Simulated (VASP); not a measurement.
# MgO (Fm-3m) in VASP: further runs, part 2 of 2

VASP 6.6.1.

## 3. Relaxation of cell and atoms, LDA

File INCAR:

```
  ALGO = Normal
  EDIFF = 1E-7
  EDIFFG = -0.005
  ENCUT = 750
  GGA_COMPAT = False
  IBRION = 2
  ISIF = 3
  ISMEAR = 0
  LASPH = True
  LCHARG = False
  LREAL = False
  LWAVE = False
  NELM = 120
  NELMIN = 4
  NSW = 100
  PREC = Accurate
  SIGMA = 0.02
```

File KPOINTS:

```
k-points
0
Gamma
  10 10 10
```

File POSCAR:

```
MgO
1.0
    0.0000000000      2.0970013900      2.0970013900
    2.0970013900      0.0000000000      2.0970013900
    2.0970013900      2.0970013900      0.0000000000
Mg O
1 1
Direct
    0.0000000000      0.0000000000      0.0000000000
    0.5000000000      0.5000000000      0.5000000000
```

Potentials or basis: VASP PAW LDA potentials, release 64 (Mg_sv, O).

On the command line:

```sh
$ cat potpaw_LDA.64/Mg_sv/POTCAR potpaw_LDA.64/O/POTCAR > POTCAR
$ mpirun -np 1 vasp_std > vasp.out
```

OUTCAR:

```text
EDIFF = 1E-7
   EDIFFG = -0.005
   ENCUT = 750
   IBRION = 2
   ISIF = 3
   ISMEAR = 0
   LASPH = True
   LREAL = False
   NELM = 120
   NELMIN = 4
   NSW = 100
   PREC = Accurate

 ion  position               nearest neighbor table
   1  0.000  0.000  0.000-   2 2.10   2 2.10   2 2.10   2 2.10   2 2.10   2 2.10
   2  0.500  0.500  0.500-   1 2.10   1 2.10   1 2.10   1 2.10   1 2.10   1 2.10

  LATTYP: Found a face centered cubic cell.
 ALAT       =     4.1940027800

  Lattice vectors:

 A1 = (   0.0000000000,   2.0970013900,   2.0970013900)
 A2 = (   2.0970013900,   0.0000000000,   2.0970013900)
 A3 = (   2.0970013900,   2.0970013900,   0.0000000000)

Analysis of symmetry for initial positions (statically):
=====================================================================
 Subroutine PRICEL returns:
 Original cell was already a primitive cell.

 Routine SETGRP: Setting up the symmetry group for a
 face centered cubic supercell.

 Subroutine GETGRP returns: Found 48 space group operations
 (whereof 48 operations were pure point group operations)
 out of a pool of 48 trial point group operations.

The static configuration has the point symmetry O_h .

Analysis of symmetry for dynamics (positions and initial velocities):
=====================================================================
 Subroutine PRICEL returns:
 Original cell was already a primitive cell.

 Routine SETGRP: Setting up the symmetry group for a
 face centered cubic supercell.

 Subroutine GETGRP returns: Found 48 space group operations
 (whereof 48 operations were pure point group operations)
 out of a pool of 48 trial point group operations.

The dynamic configuration has the point symmetry O_h .

 Subroutine INISYM returns: Found 48 space group operations
 (whereof 48 operations are pure point group operations),
 and found     1 'primitive' translations

----------------------------------------------------------------------------------------

                                     Primitive cell

  volume of cell :      18.4428

  direct lattice vectors                    reciprocal lattice vectors
     0.000000000  2.097001390  2.097001390    -0.238435703  0.238435703  0.238435703
     2.097001390  0.000000000  2.097001390     0.238435703 -0.238435703  0.238435703
     2.097001390  2.097001390  0.000000000     0.238435703  0.238435703 -0.238435703

  length of vectors
     2.965607806  2.965607806  2.965607806     0.412982751  0.412982751  0.412982751

  position of ions in fractional coordinates (direct lattice)
     0.000000000  0.000000000  0.000000000
     0.500000000  0.500000000  0.500000000

  ion indices of the primitive-cell ions
   primitive index   ion index
                 1           1
                 2           2

----------------------------------------------------------------------------------------

 KPOINTS: k-points

Automatic generation of k-mesh.
 Grid dimensions read from file:
 generate k-points for:   10   10   10

 Generating k-lattice:
[... 45 lines left out ...]
   number of dos      NEDOS =    301   number of ions     NIONS =      2
   total plane-waves  NPLWV =  21952
   dimension x,y,z NGX =    28 NGY =   28 NGZ =   28
   dimension x,y,z NGXF=    56 NGYF=   56 NGZF=   56
   ions per type =               1   1
   NGX,Y,Z   is equivalent  to a cutoff of  15.70, 15.70, 15.70 a.u.
   NGXF,Y,Z  is equivalent  to a cutoff of  31.39, 31.39, 31.39 a.u.
 SYSTEM =  unknown system
   PREC   = accura    normal or accurate (medium, high low for compatibility)
   ISTART =      0    job   : 0-new  1-cont  2-samecut
   ICHARG =      2    charge: 1-file 2-atom 10-const
   ISPIN  =      1    spin polarized calculation?
   LNONCOLLINEAR =      F non collinear calculations
   LSORBIT =      F    spin-orbit coupling
   LASPH  =      T    aspherical Exc in radial PAW
   ENCUT  =  750.0 eV  55.12 Ry    7.42 a.u.   6.62  6.62  6.62*2*pi/ulx,y,z
   NELM   =    120;   NELMIN=  4; NELMDL= -5     # of ELM steps
   EDIFF  = 0.1E-06   stopping-criterion for ELM
   LREAL  =      F    real-space projection
   EDIFFG = -.5E-02   stopping-criterion for IOM
   NSW    =    100    number of steps for IOM
   IBRION =      2    ionic relax: 0-MD 1-quasi-New 2-CG
   NFREE  =      1    steps in history (QN), initial steepest desc. (CG)
   ISIF   =      3    stress and relaxation
   ISYM   =      2    0-nonsym 1-usesym 2-fastsym
   POTIM  = 0.5000    time-step for ionic-motion
   TEBEG  =    0.0;   TEEND  =   0.0 temperature during run
   PSTRESS=    0.0 pullay stress
   NELECT =      16.0000    total number of electrons
   NUPDOWN=      -1.0000    fix difference up-down
   EMIN   =  10.00;   EMAX   =-10.00  energy-range for DOS
   EFERMI =   0.00;   METHOD = LEGACY
   ISMEAR =     0;   SIGMA  =   0.02  broadening in eV -4-tet -1-fermi 0-gaus
   EFERMI_NEDOS =   21; number of points for ismear=-14 and -15
   IALGO  =     38    algorithm
   IMIX   =      4    mixing-type and parameters
     AMIX     =   0.40;   BMIX     =  1.00
     AMIX_MAG =   1.60;   BMIX_MAG =  1.00
  volume/ion in A,a.u.               =       9.22        62.23
  Fermi-wavevector in a.u.,A,eV,Ry     =   1.561371  2.950563 33.169363  2.437879
  Thomas-Fermi vector in A             =   2.664446
   LORBIT       =      0    0 simple, 1 ext, 2 COOP (PROOUT), +10 PAW based schemes
   GGA     = CA    functional components
   LHFCALC =     F    Hartree Fock is set to
   AEXX    =    0.0000 exact exchange contribution
   IVDW    =     0    specifies the selected vdW correction
   LEPSILON=     F    determine dielectric tensor
   LRPA    =     F    only Hartree local field effects (RPA)
 conjugate gradient relaxation of ions
 non-spin polarized calculation
 Gauss-broadening in eV      SIGMA  =   0.02
  energy-cutoff  :      750.00
  volume of cell :       18.44
 maximum number of plane-waves:       889
   NGX = 13   NGY = 13   NGZ = 13

--------------------------------------- Ionic step        1  -------------------------------------------

 number of electron      15.9999993 magnetization

 Free energy of the ion-electron system (eV)
  ---------------------------------------------------
  ext. energy  EPLUGINS =         0.00000000
  ---------------------------------------------------
  free energy    TOTEN  =       -13.23245700 eV

  energy without entropy =      -13.23245700  energy(sigma->0) =      -13.23245700

------------------------ aborting loop because EDIFF is reached ----------------------------------------

  FORCE on cell =-STRESS in cart. coord.  units (eV):
  Direction    XX          YY          ZZ          XY          YZ          ZX
  --------------------------------------------------------------------------------------
  -------------------------------------------------------------------------------------
  Total       -0.4732598     -0.4732598     -0.4732598      0.0000000      0.0000000      0.0000000
  in kB      -41.1134590    -41.1134590    -41.1134590      0.0000000      0.0000000      0.0000000
  external PRESSURE =     -41.1134590 kB  Pullay stress =       0.0000000 kB
[... 59 lines left out ...]
--------------------------------------- Ionic step        3  -------------------------------------------

 number of electron      15.9999996 magnetization

 Free energy of the ion-electron system (eV)
  ---------------------------------------------------
  ext. energy  EPLUGINS =         0.00000000
  ---------------------------------------------------
  free energy    TOTEN  =       -13.23810365 eV

  energy without entropy =      -13.23810365  energy(sigma->0) =      -13.23810365

 E-fermi :   3.1201     XC(G=0): -12.1246

 val. band max:        2.8521547301   @ k =   0.0000   0.0000   0.0000
 cond. band min:       7.8886588375   @ k =   0.0000   0.0000   0.0000
 fundamental gap:      5.0365041074
 Fermi energy:         3.1201273128

 k-point     1 :       0.0000    0.0000    0.0000
  band No.  band energies     occupation
      1     -68.3649      2.00000
      2     -35.8244      2.00000
      3     -35.8244      2.00000
      4     -35.8244      2.00000
      5     -14.3273      2.00000
      6       2.8522      2.00000
      7       2.8522      2.00000
      8       2.8522      2.00000
      9       7.8887      0.00000
     10      18.5816      0.00000
     11      18.5816      0.00000
     12      18.5816      0.00000
[... 331 lines left out ...]
 k-point    24 :       0.4000    0.3000    0.0000
  band No.  band energies     occupation
      1     -68.3523      2.00000
      2     -35.8983      2.00000
      3     -35.8538      2.00000
      4     -35.8507      2.00000
      5     -12.9370      2.00000
      6      -0.8810      2.00000
      7       1.4754      2.00000
      8       1.7085      2.00000
      9      12.5623      0.00000
     10      12.9916      0.00000
     11      16.5840      0.00000
     12      21.2031      0.00000

 [... further k-points ...]
[... 5 lines left out ...]
  --------------------------------------------------------------------------------------
  -------------------------------------------------------------------------------------
  Total       -0.0009153     -0.0009153     -0.0009153     -0.0000000      0.0000000     -0.0000000
  in kB       -0.0814385     -0.0814385     -0.0814385     -0.0000000      0.0000000     -0.0000000
  external PRESSURE =      -0.0814385 kB  Pullay stress =       0.0000000 kB
[... 17 lines left out ...]
  FREE ENERGIE OF THE ION-ELECTRON SYSTEM (eV)
  ---------------------------------------------------
  free  energy   TOTEN  =       -13.2381036486 eV

  energy  without entropy=      -13.2381036486  energy(sigma->0) =      -13.23810365

 reached required accuracy - stopping structural energy minimisation
```

OSZICAR:

```text
N       E                     dE             d eps       ncg     rms          rms(c)
DAV:   1     0.144917173440E+03    0.14492E+03   -0.13390E+04  1136   0.206E+03
DAV:   2    -0.925532114748E+01   -0.15417E+03   -0.14684E+03  1256   0.468E+02
DAV:   3    -0.147500215374E+02   -0.54947E+01   -0.54568E+01  1432   0.912E+01
[... 26 lines left out ...]
DAV:   4    -0.132380507581E+02    0.46506E-04   -0.51590E-04  1548   0.211E-01    0.211E-02
DAV:   5    -0.132380973076E+02   -0.46550E-04   -0.13493E-04  1504   0.155E-01    0.138E-02
DAV:   6    -0.132381049841E+02   -0.76764E-05   -0.11274E-05  1584   0.423E-02    0.289E-03
DAV:   7    -0.132381036570E+02    0.13270E-05   -0.19691E-06  1316   0.274E-02    0.527E-04
DAV:   8    -0.132381036486E+02    0.84315E-08   -0.27817E-08   740   0.292E-03
   3 F= -.13238104E+02 E0= -.13238104E+02  d E =-.564664E-02
```

CONTCAR:

```text
MgO
   1.00000000000000
     0.0000000000000000    2.0803790810882306    2.0803790810882306
     2.0803790810882306   -0.0000000000000000    2.0803790810882306
     2.0803790810882306    2.0803790810882306    0.0000000000000000
  Mg              O
     1     1
Direct
     0.0000000000000000    0.0000000000000000    0.0000000000000000
     0.5000000000000000    0.5000000000000000    0.5000000000000000

  0.00000000E+00  0.00000000E+00  0.00000000E+00
  0.00000000E+00  0.00000000E+00  0.00000000E+00
```

It took 20 s on 1 thread of AMD EPYC 9R45 (Zen 5), shared host; peak memory 0.12 GiB.

Results:

```
Free energy                           : -13.2381 eV
Relaxed volume                        : 9.00 Å³/atom
Relaxed cell                          : a = 2.942 Å, b = 2.942 Å, c = 2.942 Å, α = 60.00°, β = 60.00°, γ = 60.00°
Space group after relaxing (to 0.1 Å) : Fm-3m (No. 225)
Energy gained by relaxing             : 2.8 meV/atom
Ionic steps                           : 3
Pressure after relaxing               : 0.0 GPa
Band gap on the k mesh                : 5.04 eV
```

Step by step:
| step | energy change (eV) | largest force (eV/Å) | pressure (GPa) | volume (Å³) |
| --- | --- | --- | --- | --- |
| 1 | 0.0000 | 0.0000 | -4.11 | 18.44 |
| 2 | -0.0045 | 0.0000 | 1.90 | 17.82 |
| 3 | -0.0056 | 0.0000 | -0.01 | 18.01 |

Final structure:
```
Mg O
1.0
     0.00000    2.08038    2.08038
     2.08038    0.00000    2.08038
     2.08038    2.08038    0.00000
Mg O
1 1
Direct
  0.00000 0.00000 0.00000
  0.50000 0.50000 0.50000
```
